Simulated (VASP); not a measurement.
# GW on BaO: a test of the settings

How far does the GW correction to the gap of BaO depend on the settings? The starting structure is a cell with measured lattice constants from the literature and the atomic positions of a Crystallography Open Database entry. Cell and atoms stay as given.

Program: VASP 6.6.1. Level of theory: GW on LDA orbitals, with plane waves and PAW data sets made for GW. Results are calculated unless marked as measured.

## 1. Set-up

The structure is cubic, space group Fm-3m (No. 225). Conventional cell: a = 5.539 Å, b = 5.539 Å, c = 5.539 Å, α = 90.00°, β = 90.00°, γ = 90.00°. Nearest to Ba lie 6 O at 2.77 Å. Nearest to O lie 6 Ba at 2.77 Å. Farther neighbours and most contacts between anions are not listed.

Coordinates:

```xyz
2
Lattice="0.0000 2.7695 2.7695 2.7695 0.0000 2.7695 2.7695 2.7695 0.0000" Properties=species:S:1:pos:R:3 pbc="T T T"
Ba    0.0000    0.0000    0.0000
O     2.7695    2.7695    2.7695
```

## 2. G0W0 (response cutoff 100 eV, 4×4×4 mesh)

It reads the orbitals and their derivatives (WAVECAR and WAVEDER) of a run with the empty bands, which follows a ground-state run; neither is shown.

Input file INCAR:

```
SYSTEM = BaO
PREC = Accurate
ENCUT = 440
ISMEAR = 0
SIGMA = 0.01
LREAL = .FALSE.
GGA = CA
NBANDS = 100
ALGO = EVGW0
NELMGW = 1
ENCUTGW = 100
NOMEGA = 40
PRECFOCK = Fast
NBANDSGW = 16
LWAVE = .FALSE.
LCHARG = .FALSE.
```

Input file POSCAR:

```
BaO
1.0
    0.0000000000      2.7695000000      2.7695000000
    2.7695000000      0.0000000000      2.7695000000
    2.7695000000      2.7695000000      0.0000000000
Ba O
1 1
Direct
    0.0000000000      0.0000000000      0.0000000000
    0.5000000000      0.5000000000      0.5000000000
```

Input file KPOINTS:

```
Automatic mesh
0
Gamma
4 4 4
0 0 0
```

The projector-augmented-wave data sets are Ba_sv_GW and O_GW (LDA family, release 64).

Run with:

```console
mpirun -np 4 vasp_std
```

What it wrote:

```text
[banner, memory and clock lines left out]
running    4 mpi-ranks, on    1 nodes
 distrk:  each k-point on    4 cores,    1 groups
 distr:  one band on    1 cores,    4 groups

 POSCAR found type information on POSCAR BaO
 POSCAR found :  2 types and       2 ions
|                                                                             |
|           W    W    AA    RRRRR   N    N  II  N    N   GGGG   !!!           |
|           W    W   A  A   R    R  NN   N  II  NN   N  G    G  !!!           |
|           W    W  A    A  R    R  N N  N  II  N N  N  G       !!!           |
|           W WW W  AAAAAA  RRRRR   N  N N  II  N  N N  G  GGG   !            |
|           WW  WW  A    A  R   R   N   NN  II  N   NN  G    G                |
|           W    W  A    A  R    R  N    N  II  N    N   GGGG   !!!           |
|                                                                             |
|     The default for ENCUTGWSOFT is different in this version of VASP.       |
|     please manually set ENCUTGWSOFT =100 in the INCAR file.                 |
|                                                                             |

 LDA part: xc-table for (Slater(with rela. corr.)+CA(PZ))
 , standard interpolation
 found WAVECAR, reading the header
 POSCAR, INCAR and KPOINTS ok, starting setup
 FFT: planning ... GRIDC
 FFT: planning ... GRID_SOFT
 FFT: planning ... GRID
 reading WAVECAR
 the WAVECAR file was read successfully
 initial charge from wavefunction
 available memory per node:     32.90 GB, setting MAXMEM to     33691

 The Fermi energy was updated, please check that it is located mid-gap
 values below the HOMO (VB) or above the LUMO (CB) will cause erroneous energies
 E-fermi :   4.9158

 calculate exact exchange contribution
 the WAVEDER file was read successfully
energies w=
    0.000    0.000    0.840    0.000    1.675    0.000    2.501    0.000
    3.313    0.000    4.110    0.000    4.889    0.000    5.650    0.000
    6.395    0.000    7.125    0.000    7.841    0.000    8.548    0.000
    9.248    0.000    9.946    0.000   10.644    0.000   11.348    0.000
   12.063    0.000   12.793    0.000   13.546    0.000   14.328    0.000
   15.147    0.000   16.011    0.000   16.935    0.000   17.930    0.000
   19.015    0.000   20.209    0.000   21.542    0.000   23.051    0.000
   24.783    0.000   26.804    0.000   29.210    0.000   32.133    0.000
   35.777    0.000   40.461    0.000   46.714    0.000   55.488    0.000
   68.675    0.000   90.651    0.000  134.361    0.000  262.378    0.000
 responsefunction array rank=     116
 LDA part: xc-table for (Slater(with rela. corr.)+CA(PZ))
 , standard interpolation

 min. memory requirement per mpi rank    110.2 MB, per node    440.7 MB

 allocating  10 responsefunctions rank=   116
 shmem allocating  40 responsefunctions rank=   116
 response function shared by NCSHMEM nodes    1
 Doing           10  frequencies on each core in blocks of           40
NQ=   1    0.0000    0.0000    0.0000,
|.........|.........|.........|.........|.........|.........|.........|.........
 performed        119000 updates of chi_q(r,r)
 total number of BLAS operations         12.24 Gflops
NQ=   2    0.2500    0.0000    0.0000,
|.........|.........|.........|.........|.........|.........|.........|.........
 performed        354000 updates of chi_q(r,r)
 total number of BLAS operations         30.29 Gflops
NQ=   3    0.5000    0.0000    0.0000,
|.........|.........|.........|.........|.........|.........|.........|.........
 performed        531000 updates of chi_q(r,r)
 total number of BLAS operations         41.79 Gflops
NQ=   4    0.2500    0.2500    0.0000,
|.........|.........|.........|.........|.........|.........|.........|.........
 performed        743000 updates of chi_q(r,r)
 total number of BLAS operations         59.14 Gflops
NQ=   5    0.5000    0.2500    0.0000,
|.........|.........|.........|.........|.........|.........|.........|.........
 performed       1029000 updates of chi_q(r,r)
 total number of BLAS operations         80.68 Gflops
NQ=   6   -0.2500    0.2500    0.0000,
|.........|.........|.........|.........|.........|.........|.........|.........
 performed       1283000 updates of chi_q(r,r)
 total number of BLAS operations         98.27 Gflops
NQ=   7    0.5000    0.5000    0.0000,
|.........|.........|.........|.........|.........|.........|.........|.........
 performed       1447000 updates of chi_q(r,r)
 total number of BLAS operations        109.42 Gflops
NQ=   8   -0.2500    0.5000    0.2500,
|.........|.........|.........|.........|.........|.........|.........|.........
 performed       1662000 updates of chi_q(r,r)
 total number of BLAS operations        126.68 Gflops
 resolving degeneracies of screened two electron integrals

 calculate QP shifts <psi_nk| G(iteration)W_0 |psi_nk>: iteration 1
 entering main loop
```

The job ended after 32 s (4 MPI ranks of AMD EPYC 9R14 (Zen 4), shared host; peak memory 0.57 GiB; 98 s of CPU time).

Lines that name or quote the potential files are left out of all logs, and their timing lines are given in words.

Parts of OUTCAR (step 2):

```text
ion  position               nearest neighbor table
   1  0.000  0.000  0.000-
   2  0.500  0.500  0.500-

  LATTYP: Found a face centered cubic cell.
 ALAT       =     5.5390000000

 Subroutine GETGRP returns: Found 48 space group operations
 (whereof 48 operations were pure point group operations)

The static configuration has the point symmetry O_h .

 Found      8 irreducible k-points:

   k-points           NKPTS =      8   k-points in BZ     NKDIM =     64   number of bands    NBANDS=    100

   dimension x,y,z NGX =    28 NGY =   28 NGZ =   28
   dimension x,y,z NGXF=    56 NGYF=   56 NGZF=   56

   ENCUT  =  440.0 eV  32.34 Ry    5.69 a.u.   6.70  6.70  6.70*2*pi/ulx,y,z

   NELECT =      16.0000    total number of electrons

  energy-cutoff  :      440.00
  volume of cell :       42.48
      direct lattice vectors                 reciprocal lattice vectors
     0.000000000  2.769500000  2.769500000    -0.180538003  0.180538003  0.180538003
     2.769500000  0.000000000  2.769500000     0.180538003 -0.180538003  0.180538003
     2.769500000  2.769500000  0.000000000     0.180538003  0.180538003 -0.180538003

 k-points in reciprocal lattice and weights: Automatic mesh
   0.00000000  0.00000000  0.00000000       0.016
   0.25000000  0.00000000  0.00000000       0.125
   0.50000000  0.00000000  0.00000000       0.062
   0.25000000  0.25000000  0.00000000       0.094
   0.50000000  0.25000000  0.00000000       0.375
  -0.25000000  0.25000000  0.00000000       0.188
   0.50000000  0.50000000  0.00000000       0.047
  -0.25000000  0.50000000  0.25000000       0.094

 E-fermi :   4.9158

 QP shifts <psi_nk| G(iteration)W_0 |psi_nk>: iteration 1
 for sc-GW calculations column KS-energies equals QP-energies in previous step
 and V_xc(KS)=  KS-energies - (<T + V_ion + V_H > + <T+V_H+V_ion>^1  + <V_x>^1)
 k-point   1 :       0.0000    0.0000    0.0000
  band No.  KS-energies  QP-energies   sigma(KS)   V_xc(KS)     V^pw_x(r,r')   Z            occupation Imag(sigma)
    ...
      5      -6.2039      -7.3787     -16.1486     -14.6227     -19.5006       0.7699       2.0000       0.2825
      6       3.5049       3.0964     -18.7651     -18.1963     -23.1019       0.7183       2.0000       0.2171
      7       3.5049       3.0964     -18.7651     -18.1963     -23.1019       0.7183       2.0000       0.2171
      8       3.5049       3.0964     -18.7651     -18.1963     -23.1019       0.7183       2.0000       0.2171
      9       7.3450       8.3191      -8.6575      -9.8472      -4.9439       0.8188       0.0000      -0.1310
     10       8.6377       9.7575      -8.6693     -10.0533      -4.6312       0.8091       0.0000      -0.1539
     11       8.6377       9.7575      -8.6693     -10.0533      -4.6312       0.8091       0.0000      -0.1539
     12       8.6377       9.7575      -8.6693     -10.0533      -4.6312       0.8091       0.0000      -0.1539
    ...

 k-point   2 :       0.2500    0.0000    0.0000
  band No.  KS-energies  QP-energies   sigma(KS)   V_xc(KS)     V^pw_x(r,r')   Z            occupation Imag(sigma)
    ...
      5      -6.2671      -7.4485     -16.0824     -14.5475     -19.4069       0.7697       2.0000       0.2715
      6       2.5753       2.0760     -16.7060     -16.0134     -20.6890       0.7210       2.0000       0.2397
      7       2.9337       2.4573     -17.9247     -17.2602     -22.2364       0.7169       2.0000       0.2385
      8       2.9337       2.4573     -17.9247     -17.2602     -22.2364       0.7169       2.0000       0.2385
      9       8.2403       9.3946      -9.7015     -11.1503      -5.9836       0.7967       0.0000      -0.1502
     10       9.5520      10.6536      -9.5613     -10.9407      -5.6997       0.7986       0.0000      -0.1663
     11       9.6341      10.8929      -9.0957     -10.6695      -4.9094       0.7998       0.0000      -0.1787
     12       9.6341      10.8929      -9.0957     -10.6695      -4.9094       0.7998       0.0000      -0.1787
    ...

 k-point   3 :       0.5000    0.0000    0.0000
  band No.  KS-energies  QP-energies   sigma(KS)   V_xc(KS)     V^pw_x(r,r')   Z            occupation Imag(sigma)
    ...
      5      -6.3277      -7.5170     -16.0226     -14.4774     -19.3197       0.7696       2.0000       0.2617
      6       1.9142       1.3466     -15.7044     -14.9190     -19.6476       0.7227       2.0000       0.2758
      7       2.4641       1.9383     -17.4004     -16.6627     -21.7700       0.7127       2.0000       0.2680
      8       2.4641       1.9383     -17.4004     -16.6627     -21.7700       0.7127       2.0000       0.2680
      9       8.8333      10.0528     -11.9000     -13.4741      -8.5312       0.7747       0.0000      -0.1621
     10      11.1534      12.9002      -7.9673     -10.1510      -3.2210       0.7999       0.0000      -0.2379
     11      11.1577      12.5216     -10.6128     -12.3535      -6.3745       0.7835       0.0000      -0.2344
     12      11.1577      12.5216     -10.6128     -12.3535      -6.3745       0.7835       0.0000      -0.2344
    ...

 k-point   4 :       0.2500    0.2500    0.0000
  band No.  KS-energies  QP-energies   sigma(KS)   V_xc(KS)     V^pw_x(r,r')   Z            occupation Imag(sigma)
    ...
      5      -6.4813      -7.7022     -16.3313     -14.7332     -19.9475       0.7640       2.0000       0.3129
      6       2.5770       2.0633     -17.4602     -16.7405     -21.7686       0.7139       2.0000       0.2562
      7       3.5458       3.1268     -18.6667     -18.0862     -22.9214       0.7218       2.0000       0.2124
      8       3.5458       3.1268     -18.6667     -18.0862     -22.9214       0.7218       2.0000       0.2124
      9       6.8232       7.7925      -8.0554      -9.2448      -4.2073       0.8149       0.0000      -0.1366
     10       9.0549      10.1339      -9.1099     -10.4458      -5.1837       0.8077       0.0000      -0.1524
     11      10.7251      12.1629      -9.4377     -11.2511      -5.0440       0.7928       0.0000      -0.2110
     12      10.7251      12.1629      -9.4377     -11.2511      -5.0440       0.7928       0.0000      -0.2110
    ...

[... 4 further parts left out ...]
```

G0W0 (response cutoff 100 eV, 4×4×4 mesh): the quasiparticle gap on this mesh is 3.170 eV, +1.287 eV from the LDA gap on the same points, with 100 bands.

## 3. G0W0 (response cutoff 160 eV, 4×4×4 mesh)

It reads the orbitals and their derivatives (WAVECAR and WAVEDER) of a run with the empty bands, which follows a ground-state run; neither is shown.

INCAR, as its differences from that of step 2:

```diff
@@ -7,6 +7,6 @@
 GGA = CA
-NBANDS = 100
+NBANDS = 196
 ALGO = EVGW0
 NELMGW = 1
-ENCUTGW = 100
+ENCUTGW = 160
 NOMEGA = 40
```

POSCAR is that of step 2.

KPOINTS is that of step 2.

Run with:

```console
mpirun -np 4 vasp_std
```

What it wrote:

```text
[banner, memory and clock lines left out]
running    4 mpi-ranks, on    1 nodes
[...]
|                                                                             |
|           W    W    AA    RRRRR   N    N  II  N    N   GGGG   !!!           |
|           W    W   A  A   R    R  NN   N  II  NN   N  G    G  !!!           |
|           W    W  A    A  R    R  N N  N  II  N N  N  G       !!!           |
|           W WW W  AAAAAA  RRRRR   N  N N  II  N  N N  G  GGG   !            |
|           WW  WW  A    A  R   R   N   NN  II  N   NN  G    G                |
|           W    W  A    A  R    R  N    N  II  N    N   GGGG   !!!           |
|                                                                             |
|     The default for ENCUTGWSOFT is different in this version of VASP.       |
|     please manually set ENCUTGWSOFT =160 in the INCAR file.                 |
|                                                                             |

 LDA part: xc-table for (Slater(with rela. corr.)+CA(PZ))
[...]
total number of BLAS operations        295.38 Gflops
NQ=   4    0.2500    0.2500    0.0000,
|.........|.........|.........|.........|.........|.........|.........|.........
 performed       1489000 updates of chi_q(r,r)
 total number of BLAS operations        433.97 Gflops
NQ=   5    0.5000    0.2500    0.0000,
|.........|.........|.........|.........|.........|.........|.........|.........
 performed       2057000 updates of chi_q(r,r)
 total number of BLAS operations        601.73 Gflops
NQ=   6   -0.2500    0.2500    0.0000,
|.........|.........|.........|.........|.........|.........|.........|.........
 performed       2563000 updates of chi_q(r,r)
 total number of BLAS operations        757.27 Gflops
NQ=   7    0.5000    0.5000    0.0000,
|.........|.........|.........|.........|.........|.........|.........|.........
 performed       2893000 updates of chi_q(r,r)
 total number of BLAS operations        852.72 Gflops
NQ=   8   -0.2500    0.5000    0.2500,
|.........|.........|.........|.........|.........|.........|.........|.........
 performed       3323000 updates of chi_q(r,r)
 total number of BLAS operations        990.59 Gflops
 resolving degeneracies of screened two electron integrals

 calculate QP shifts <psi_nk| G(iteration)W_0 |psi_nk>: iteration 1
 entering main loop
[key lines of the parts left out:]
E-fermi :   4.9158
```

It took 62 s on 4 MPI ranks; peak memory 0.78 GiB; 3.3 min of CPU time.

OUTCAR, selected parts (step 3):

```text
 QP shifts <psi_nk| G(iteration)W_0 |psi_nk>: iteration 1
 for sc-GW calculations column KS-energies equals QP-energies in previous step
 and V_xc(KS)=  KS-energies - (<T + V_ion + V_H > + <T+V_H+V_ion>^1  + <V_x>^1)
 k-point   1 :       0.0000    0.0000    0.0000
  band No.  KS-energies  QP-energies   sigma(KS)   V_xc(KS)     V^pw_x(r,r')   Z            occupation Imag(sigma)
    ...
      5      -6.2039      -7.6467     -16.5012     -14.6227     -19.5006       0.7680       2.0000       0.2828
      6       3.5049       2.9089     -19.0308     -18.1963     -23.1019       0.7143       2.0000       0.2406
      7       3.5049       2.9089     -19.0308     -18.1963     -23.1019       0.7143       2.0000       0.2406
      8       3.5049       2.9089     -19.0308     -18.1963     -23.1019       0.7143       2.0000       0.2406
      9       7.3450       8.2709      -8.7159      -9.8472      -4.9439       0.8184       0.0000      -0.1228
     10       8.6377       9.6245      -8.8331     -10.0533      -4.6312       0.8087       0.0000      -0.1497
     11       8.6377       9.6245      -8.8331     -10.0533      -4.6312       0.8087       0.0000      -0.1497
     12       8.6377       9.6245      -8.8331     -10.0533      -4.6312       0.8087       0.0000      -0.1497
    ...

[... 1 part as in an earlier step ...]

[... 2 further parts left out ...]
[key lines of the parts left out:]
E-fermi :   4.9158
```

G0W0 (response cutoff 160 eV, 4×4×4 mesh): the quasiparticle gap on this mesh is 3.288 eV, +1.405 eV from the LDA gap on the same points, with 196 bands.

## Rerun on a finer frequency grid

VASP gave no warning about it, but the frequency grid of the run of step 2 is coarse. The input set NOMEGA = 40 and nothing else about the grid, which reaches 262 eV with a spacing of 0.70 eV near 10 eV. A coarse grid also brings a wide broadening, because the default CSHIFT goes as OMEGAMAX/NOMEGA, and that shifts the quasiparticle levels.

The rerun takes more frequencies, sets the end of the grid's dense part (OMEGAMAX), and fixes CSHIFT so that grid and broadening can be tested one at a time. After a fresh ground state and empty bands, the GW step runs with these changes:

```diff
-NOMEGA = 40
+NOMEGA = 384
+MAXMEM = 1400
+OMEGAMAX = 30
+CSHIFT = 0.2
```

MAXMEM only caps each rank's memory. Started by `mpirun -np 5 vasp_std`, it gives these band edges in OUTCAR:

```text
 k-point   7 :       0.5000    0.5000    0.0000
  band No.  KS-energies  QP-energies   sigma(KS)   V_xc(KS)     V^pw_x(r,r')   Z            occupation Imag(sigma)
    ...
      8       3.9744       3.6085     -18.9771     -18.4789     -23.1263       0.7345       2.0000       0.0540
      9       5.8572       6.7222      -7.9586      -9.0148      -4.2453       0.8190       0.0000      -0.0371
```

All runs of the test:

| run | NOMEGA | OMEGAMAX (eV) | CSHIFT (eV) | spacing near 10 eV (eV) | gap (eV) | wall time |
| --- | --- | --- | --- | --- | --- | --- |
| first run | 40 | default | default | 0.70 | 3.170 | 32 s |
| the same again | 40 | default | default | 0.70 | 3.170 | 30 s |
| test | 192 | 30 | 0.4 | 0.30 | 3.132 | 36 s |
| test | 192 | 30 | 0.2 | 0.30 | 3.114 | 37 s |
| rerun | 384 | 30 | 0.2 | 0.15 | 3.114 | 41 s |

Doubling the grid from 192 to 384 points moves the gap by under 1 meV. Halving the broadening from 0.4 to 0.2 eV moves it by 18 meV. The rerun is thus converged in the frequency integration to about 0.02 eV. The first run was on 4 MPI ranks of AMD EPYC 9R14 (Zen 4), shared host. The new runs used another build of VASP 6.6.1, on 5 MPI ranks of AMD EPYC (Zen 3) in a virtual machine, shared host.

Each of these GW runs was repeated in this way:

| run | first gap (eV) | rerun (eV) | change (eV) | NOMEGA | last doubling (eV) | wall time, on various hosts |
| --- | --- | --- | --- | --- | --- | --- |
| G0W0 on LDA, 100 bands, ENCUTGW 100 eV (step 2) | 3.170 | 3.114 | -0.056 | 40 → 384 | 0.000 | 32 s (4 ranks) → 41 s (5 ranks) |
| G0W0 on LDA, 196 bands, ENCUTGW 160 eV (step 3) | 3.288 | 3.237 | -0.051 | 40 → 384 | -0.001 | 62 s (4 ranks) → 89 s (7 ranks) |

The coarse grids put every gap too high, by 0.05 to 0.06 eV. The reruns' values replace them. Differences between these gaps change by up to 0.006 eV. Any other number above that rests on the quasiparticle levels is still that of the coarse grid. Convergence in the bands, the response cutoff and the k mesh is a separate matter, which this test doesn't settle.

(Part 1 of 3 ends here.)

[Lines on the potential files, build, host, timing and source positions are cut from VASP's logs without a mark.]

[Logs are printed without paths, hosts, clocks, repeated set-up lines and the standing remarks that a program may print on its own settings, such as how far it seeks lower states.]

[Hosts, paths, dates, database ids (printed as entryN), source tags and the programs' standing remarks are cut or masked in the printed files.]
